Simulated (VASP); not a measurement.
# A VASP study of SiC (Moissanite 3C) (r2SCAN): structure first, properties next, part 6 of 6

Aim: relax SiC (Moissanite 3C) with r2SCAN, compute its properties on that cell and hold them against experiment. The start is a cell from a database of measured crystal structures.

VASP 6.6.1, plane waves and PAW; the level of theory is named at each step.

So far, gap on the k-mesh (eV): step 2 (full relaxation (r2SCAN)) 1.88; step 7 (volume scan with r2SCAN) 1.84; step 8 (volume scan with r2SCAN (run 2)) 1.86; step 16 (optical spectrum (r2SCAN)) 1.80; step 17 (a semilocal run for the hybrid's start) 2.20.

### 19. Band structure (TB-mBJ)

This step: TB-mBJ; plane waves and PAW (Si, C) (VASP 6.6.1).

The mesh alone shows little of the dispersion and can miss band extrema, so KPOINTS_OPT adds a path through the symmetry points after the self-consistent cycle. TB-mBJ is a local potential fitted to gaps: it costs far less than a hybrid but gives no energy.

The input, INCAR:

```
SYSTEM = SiC
PREC = Accurate
ENCUT = 520
EDIFF = 1E-06
NELM = 150
ISMEAR = 0
SIGMA = 0.05
LREAL = .FALSE.
ALGO = Normal
METAGGA = MBJ
LASPH = .TRUE.
NBANDS = 16
LORBIT = 11
LWAVE = .FALSE.
LCHARG = .FALSE.
KPAR = 2
```

The input, POSCAR:

```
SiC
1.0
    0.0000000000      2.1775716673      2.1775716673
    2.1775716673      0.0000000000      2.1775716673
    2.1775716673      2.1775716673      0.0000000000
Si C
1 1
Direct
    0.0000000000      0.0000000000      0.0000000000
    0.2500000000      0.2500000000      0.2500000000
```

The input, KPOINTS:

```
Automatic mesh
0
Gamma
9 9 9
0 0 0
```

The input, KPOINTS_OPT:

```
Line mode
16
Line-mode
Reciprocal
  0.00000000   0.00000000   0.00000000 GAMMA
  0.50000000   0.00000000   0.50000000 X

  0.50000000   0.00000000   0.50000000 X
  0.50000000   0.25000000   0.75000000 W

  0.50000000   0.25000000   0.75000000 W
  0.37500000   0.37500000   0.75000000 K

  0.37500000   0.37500000   0.75000000 K
  0.00000000   0.00000000   0.00000000 GAMMA

  0.00000000   0.00000000   0.00000000 GAMMA
  0.50000000   0.50000000   0.50000000 L

  0.50000000   0.50000000   0.50000000 L
  0.62500000   0.25000000   0.62500000 U

  0.62500000   0.25000000   0.62500000 U
  0.50000000   0.25000000   0.75000000 W

  0.50000000   0.25000000   0.75000000 W
  0.50000000   0.50000000   0.50000000 L

  0.50000000   0.50000000   0.50000000 L
  0.37500000   0.37500000   0.75000000 K

  0.62500000   0.25000000   0.62500000 U
  0.50000000   0.00000000   0.50000000 X
```

PAW data sets: Si and C (PBE family, release 64).

On the command line:

```bash
mpirun -np 2 vasp_std
```

Log:

```text
[... set-up lines as in an earlier step ...]
 entering main loop
       N       E                     dE             d eps       ncg     rms          rms(c)
DAV:   1     0.388221888279E+02    0.38822E+02   -0.37609E+03  1152   0.429E+02
DAV:   2     0.191942209832E+02   -0.19628E+02   -0.18887E+02  1512   0.930E+01
DAV:   3     0.187503079439E+02   -0.44391E+00   -0.44352E+00  1304   0.104E+01
DAV:   4     0.187495957765E+02   -0.71217E-03   -0.71216E-03  1488   0.547E-01
DAV:   5     0.187495945332E+02   -0.12433E-05   -0.12433E-05  1296   0.204E-02    0.849E+00
DAV:   6     0.212111232884E+02    0.24615E+01   -0.16838E+01  1232   0.153E+01    0.434E+00
DAV:   7     0.210181249713E+02   -0.19300E+00   -0.52084E+00  1256   0.806E+00    0.329E+00
DAV:   8     0.226168439578E+02    0.15987E+01   -0.25376E+00  1288   0.550E+00    0.124E+00
DAV:   9     0.226727174639E+02    0.55874E-01   -0.14570E+00  1328   0.439E+00    0.625E-01
DAV:  10     0.228571738231E+02    0.18446E+00   -0.26071E-01  1312   0.173E+00    0.480E-01
DAV:  11     0.228151989861E+02   -0.41975E-01   -0.82996E-02  1336   0.951E-01    0.401E-01
DAV:  12     0.228964668653E+02    0.81268E-01   -0.15067E-02  1320   0.514E-01    0.368E-01
DAV:  13     0.229441085011E+02    0.47642E-01   -0.93535E-04  1304   0.153E-01    0.346E-01
DAV:  14     0.229398865100E+02   -0.42220E-02   -0.57618E-04  1304   0.134E-01    0.269E-01
DAV:  15     0.229603736629E+02    0.20487E-01   -0.11668E-04  1432   0.579E-02    0.242E-01
DAV:  16     0.229965414778E+02    0.36168E-01   -0.11540E-03  1264   0.154E-01    0.126E-01
DAV:  17     0.229984068901E+02    0.18654E-02   -0.87376E-04  1312   0.133E-01    0.125E-01
DAV:  18     0.230154122932E+02    0.17005E-01   -0.33169E-04  1328   0.721E-02    0.714E-02
DAV:  19     0.230259690882E+02    0.10557E-01   -0.23063E-04  1320   0.736E-02    0.537E-02
DAV:  20     0.230442587560E+02    0.18290E-01   -0.20790E-04  1360   0.682E-02    0.837E-03
DAV:  21     0.230452799673E+02    0.10212E-02   -0.17869E-04  1296   0.531E-02    0.220E-02
DAV:  22     0.230470566403E+02    0.17767E-02   -0.38655E-05  1296   0.216E-02    0.130E-02
DAV:  23     0.230486662952E+02    0.16097E-02   -0.86312E-06  1344   0.116E-02    0.120E-02
DAV:  24     0.230509055056E+02    0.22392E-02   -0.27271E-06  1232   0.757E-03    0.647E-03
DAV:  25     0.230518172140E+02    0.91171E-03   -0.18354E-06  1136   0.542E-03    0.646E-03
DAV:  26     0.230531246804E+02    0.13075E-02   -0.10027E-06   592   0.428E-03    0.347E-03
DAV:  27     0.230541259127E+02    0.10012E-02   -0.82025E-07   944   0.471E-03    0.186E-03
DAV:  28     0.230545659831E+02    0.44007E-03   -0.27815E-07   576   0.314E-03    0.988E-04
DAV:  29     0.230548994758E+02    0.33349E-03   -0.73209E-08   584   0.157E-03    0.269E-04
DAV:  30     0.230549886599E+02    0.89184E-04   -0.39764E-08   568   0.107E-03    0.169E-04
DAV:  31     0.230549486215E+02   -0.40038E-04   -0.54178E-09   584   0.417E-04    0.300E-04
DAV:  32     0.230550208393E+02    0.72218E-04   -0.61771E-09   568   0.304E-04    0.665E-05
DAV:  33     0.230550155583E+02   -0.52810E-05   -0.51744E-09   584   0.282E-04    0.142E-04
DAV:  34     0.230550992126E+02    0.83654E-04   -0.57009E-09   568   0.293E-04    0.107E-04
DAV:  35     0.230550784159E+02   -0.20797E-04   -0.57406E-09   584   0.298E-04    0.205E-05
DAV:  36     0.230550934238E+02    0.15008E-04   -0.15904E-09   568   0.135E-04    0.474E-05
DAV:  37     0.230550799423E+02   -0.13482E-04   -0.62758E-10   584   0.836E-05    0.119E-05
DAV:  38     0.230550853739E+02    0.54316E-05   -0.31003E-10   568   0.578E-05    0.236E-05
DAV:  39     0.230550798879E+02   -0.54860E-05   -0.13768E-10   560   0.376E-05    0.418E-06
DAV:  40     0.230550820397E+02    0.21518E-05   -0.68045E-11   560   0.273E-05    0.121E-05
DAV:  41     0.230550796601E+02   -0.23796E-05   -0.28559E-11   560   0.175E-05    0.144E-06
DAV:  42     0.230550795737E+02   -0.86369E-07   -0.12234E-11   560   0.125E-05
   1 F= 0.23055080E+02 E0= 0.23055080E+02  d E =-.193123E-27
 Start KPOINTS_OPT (optional k-point list driver)
k-point batch [1-35\160]
       N       E                     dE             ncg
DAV:   1     0.127370862014E+04   -0.93700E+04     1144
DAV:   2     0.573211962168E+03   -0.70050E+03     1520
DAV:   3     0.559511686875E+03   -0.13700E+02     1376
DAV:   4     0.559489001925E+03   -0.22685E-01     1464
DAV:   5     0.559488958044E+03   -0.43881E-04     1368
DAV:   6     0.559488957938E+03   -0.10615E-06     1304
[...]
k-point batch [141-160\160]
       N       E                     dE             ncg
DAV:   1     0.575945352120E+04   -0.70451E+04      656
DAV:   2     0.539446798802E+04   -0.36499E+03      864
DAV:   3     0.538743841651E+04   -0.70296E+01      800
DAV:   4     0.538742685387E+04   -0.11563E-01      808
DAV:   5     0.538742683151E+04   -0.22361E-04      784
DAV:   6     0.538742683145E+04   -0.57076E-07      776
```

Elapsed: 13 s, on 2 MPI ranks of Intel Xeon 6975P-C (Granite Rapids), shared host; peak memory 0.27 GiB; 25 s of CPU time.

Parts of OUTCAR (step 19):

```text
   NELECT =       8.0000    total number of electrons

 E-fermi :   8.2727

 k-point     1 :       0.0000    0.0000    0.0000
  band No.  band energies     occupation
      1      -7.6587      2.00000
      2       7.9028      2.00000
      3       7.9028      2.00000
      4       7.9028      2.00000
      5      14.9324      0.00000
      6      15.9222      0.00000
      7      15.9222      0.00000
      8      15.9222      0.00000
      9      23.5468      0.00000
    ...

  Total       10.8933643     10.8933643     10.8933643     -0.0000000      0.0000000     -0.0000000
  in kB      845.1333572    845.1333572    845.1333572     -0.0000000      0.0000000     -0.0000000
  external PRESSURE =     845.1333572 kB  Pullay stress =       0.0000000 kB

 POSITION                                       TOTAL-FORCE (eV/Angst)
 -----------------------------------------------------------------------------------
      0.00000      0.00000      0.00000         0.000000      0.000000      0.000000
      1.08879      1.08879      1.08879        -0.000000     -0.000000     -0.000000
 -----------------------------------------------------------------------------------
    total drift:                                0.000010      0.000010      0.000010

  FREE ENERGIE OF THE ION-ELECTRON SYSTEM (eV)
  ---------------------------------------------------
  free  energy   TOTEN  =        23.0550795737 eV

  energy  without entropy=       23.0550795737  energy(sigma->0) =       23.05507957

[... 8 parts as in an earlier step ...]

[... 9 further parts left out ...]
```

This functional is a potential without an energy, so its energies, forces and stress mean nothing and are not read.

Numbers from this step:

| Item | Value |
| --- | --- |
| SCF cycles | 42 |
| bands | 16 |
| irreducible k-points | 35 |
| Fermi energy | 8.273 eV |
| least gap on mesh and path | 2.343 eV |
| least direct gap on mesh and path | 5.529 eV |

The electronic bands at the labelled points (eV, zero at the valence-band top; v1 is the highest filled band, c1 the lowest empty one):

```
          point     v3     v2     v1    c1     c2     c3     c4
              Γ   0.00   0.00   0.00  7.03   8.02   8.02   8.02
0.47 of the way  -3.05  -1.76  -1.76  5.22   7.48  11.18  11.18
              X  -7.65  -3.19  -3.19  2.34   5.13  15.66  15.66
0.47 of the way  -7.39  -3.90  -3.84  3.78   6.58  13.49  14.57
              W  -6.92  -4.84  -4.47  6.11  10.33  10.51  10.52
0.47 of the way  -7.03  -5.15  -3.56  5.22   8.93  11.47  12.41
              K  -7.15  -5.33  -2.60  4.05   8.58  13.09  13.62
0.47 of the way  -4.78  -3.12  -0.69  7.50   8.81   9.34  10.00
              Γ   0.00   0.00   0.00  7.03   8.02   8.02   8.02
0.47 of the way  -3.85  -0.57  -0.57  6.82   8.76   8.76  10.12
              L  -8.32  -1.10  -1.10  6.21   8.12   8.12  11.29
0.47 of the way  -7.87  -3.10  -1.67  5.86   8.68   9.71  12.20
              U  -7.15  -5.33  -2.60  4.05   8.58  13.09  13.62
0.53 of the way  -7.03  -5.15  -3.56  5.22   8.93  11.47  12.41
              W  -6.92  -4.84  -4.47  6.11  10.33  10.51  10.52
0.53 of the way  -7.72  -3.43  -2.08  6.27   7.96  10.81  12.07
              L  -8.32  -1.10  -1.10  6.21   8.12   8.12  11.29
0.47 of the way  -7.87  -3.10  -1.67  5.86   8.68   9.71  12.20
              K  -7.15  -5.33  -2.60  4.05   8.58  13.09  13.62
      jump to U  -7.15  -5.33  -2.60  4.05   8.58  13.09  13.62
0.53 of the way  -7.52  -4.01  -3.05  2.97   5.96  14.91  15.19
              X  -7.65  -3.19  -3.19  2.34   5.13  15.66  15.66
```

Of the projections kept (Si, C), the largest for each band there; the rest of the weight can lie on other orbitals:

```
point       v3      v2       v1       c1       c2       c3       c4
    Γ   C 0.88  C 0.88   C 0.88   C 0.79  Si 0.97  Si 0.97  Si 0.97
    X  Si 0.62  C 0.60   C 0.60  Si 0.53  Si 0.88   C 0.60   C 0.60
    W  Si 0.65  C 0.62  Si 0.50   C 0.96   C 0.54  Si 0.68  Si 0.73
    K  Si 0.63  C 0.54   C 0.62  Si 0.55   C 0.54   C 0.51   C 0.72
    Γ   C 0.88  C 0.88   C 0.88   C 0.79  Si 0.97  Si 0.97  Si 0.97
    L  Si 0.58  C 0.73   C 0.73  Si 0.57  Si 0.89  Si 0.89   C 0.93
```

The electronic bands as a text plot (rows in eV, shown from -8.0 to 8.0 only):

```
    7.7 |++ +       +        ++++++        +         +++ ++   +
    7.0 |+++ +                   ++++++
    6.4 |     +    +  +     +          +++++      +++++++++
    5.7 |   +  +  +  +     +                +    +         +   +
    5.0 |       ++  +  +  +                  +  +           +   +
    4.3 |    ++         ++                    ++             +
    3.7 |          +                                          +
    3.0 |      +                                               +
    2.3 |       +++                                             +
    1.7 |
    1.0 |
    0.3 |
   -0.3 |**                   ********
   -1.0 | **                **  *     ******           ***
   -1.7 |   *              *  **    *      **         ** ***
   -2.3 |   ***          **                  ***     **   * **
   -3.0 |      ***      *    * *     *      *   *   *         ***
   -3.7 |    *    **   *      *                    * *     *
   -4.3 |     *     ***     *         *      *   ** *          *
   -5.0 |            ****  * *                * ****        * *
   -5.7 |      *         ** *                  *             *
   -6.3 |                  *           *
   -7.0 |       *   *******                   *******       ***
   -7.7 |        ***                    *   **       *     *   **
         Γ       X    W  K        Γ      L     U  W     L   K|U X
```

The gap moves by +0.62 eV against r2SCAN.

### 20. What came out

| Quantity | Value |
| --- | --- |
| relaxed volume | 10.33 Å³/atom |
| relaxed conventional cell a, b, c | 4.355, 4.355, 4.355 Å |
| space group after relaxing, within 0.02 Å | F-43m (No. 216) |
| band gap | 1.72 eV, indirect (least direct gap of that run 5.06 eV) |
| gap among the points of the DOS mesh alone, an upper bound | 1.80 eV |
| highest zone-centre mode | 798 cm⁻¹ |
| bulk modulus from the fit | 227 GPa |
| volume from the fit | 10.3 Å³/atom |
| strongest peak of ε2, mean over directions | 7.38 eV |
| ε1 at zero frequency, no local fields, mean | 6.51 |
| band gap (HSE06) | 2.25 eV, indirect (least direct gap of that run 5.76 eV) |
| band gap (TB-mBJ) | 2.34 eV, indirect (least direct gap of that run 5.53 eV) |

With r2SCAN, SiC (Moissanite 3C) relaxes to 10.33 Å³/atom in space group F-43m (held by the symmetry of the run), has an indirect gap of 1.72 eV (2.25 eV with HSE06) and has a bulk modulus of 227 GPa. Against the listed cell the volume lies -0.2 %. Bands along the symmetry lines (r2SCAN): On this path the gap is indirect, 1.72 eV, with the valence top at Γ and the conduction bottom at X. The least direct gap is 5.06 eV. Zone-centre phonons (r2SCAN): The highest mode in this list at Γ, 798.2 cm⁻¹, is mostly motion of C (70 % of the kinetic energy). Bands along the symmetry lines (HSE06): The path shows an indirect gap of 2.25 eV (valence top at Γ, conduction bottom at X). The least direct gap is 5.76 eV. Band structure (TB-mBJ): On this path the gap is indirect, 2.34 eV, with the valence top at Γ and the conduction bottom at X. The least direct gap is 5.53 eV. The other levels ran on the cell relaxed with r2SCAN, and without spin-orbit coupling unless named. Semilocal functionals usually underestimate gaps. Modes at Γ alone can't show that the crystal is stable at other wave vectors, and the LO-TO splitting is not included. No search among competing phases was made, and a listed structure need not be the one stable at ambient conditions. All values are for a static lattice at zero temperature.

Comparison with the measured values:

| quantity | measured | r2SCAN | HSE06 | TB-mBJ | Birch-Murnaghan fit, r2SCAN |
| --- | --- | --- | --- | --- | --- |
| lattice constant a (Å) | 4.357 | 4.355 (-0.0 %) | - | - | - |
| band gap (least gap) (eV) | 2.4 | 1.72 (-0.68 eV) | 2.25 (-0.15 eV) | 2.34 (-0.06 eV) | - |
| bulk modulus (GPa) | 225 | - | - | - | 227 (+0.8 %) |
| Raman mode, TO (cm⁻¹) | 796 | 798 (+0.3 %) | - | - | - |
| infrared mode, TO at Gamma (cm⁻¹) | 797.5 | 798 (+0.1 %) | - | - | - |

Cost of the run behind each band gap, in core time: r2SCAN 33 s, HSE06 86 s, TB-mBJ 26 s.

Measured values from arxiv:1210.3244 (2012), pmc:7200658 (2020), pmc:9505936 (2022) and arxiv:0803.1210 (2008).

Verdict: The lattice constant a matches within 0.05 %: good agreement. For the band gap, of the levels listed nearest comes TB-mBJ (-0.06 eV, good agreement) and farthest r2SCAN (-0.68 eV, a clear miss). Zero-point and thermal motion shift the measured gap. The bulk modulus is off by +0.8 %: good agreement. The Raman mode is off by +0.3 %: good agreement. The infrared mode is off by +0.1 %: good agreement. The grades are ours: good and fair within 0.7 and 1.5 % for the lattice constant a, 5 and 12 % for the bulk modulus, 3 and 7 % for the Raman mode and 3 and 7 % for the infrared mode. Zero-point motion and thermal expansion (measured at up to 300 K) are not in the computed lattice constants, bulk modulus, Raman mode and infrared mode.

[Lines on the potential files, build, host, timing and source positions are cut from VASP's logs without a mark.]

[Logs are printed without paths, hosts, clocks, repeated set-up lines and the standing remarks that a program may print on its own settings, such as how far it seeks lower states.]

[Hosts, paths, dates, database ids (printed as entryN), source tags and the programs' standing remarks are cut or masked in the printed files.]

[A measured line is paired with the nearest computed mode of its activity, which favours agreement.]
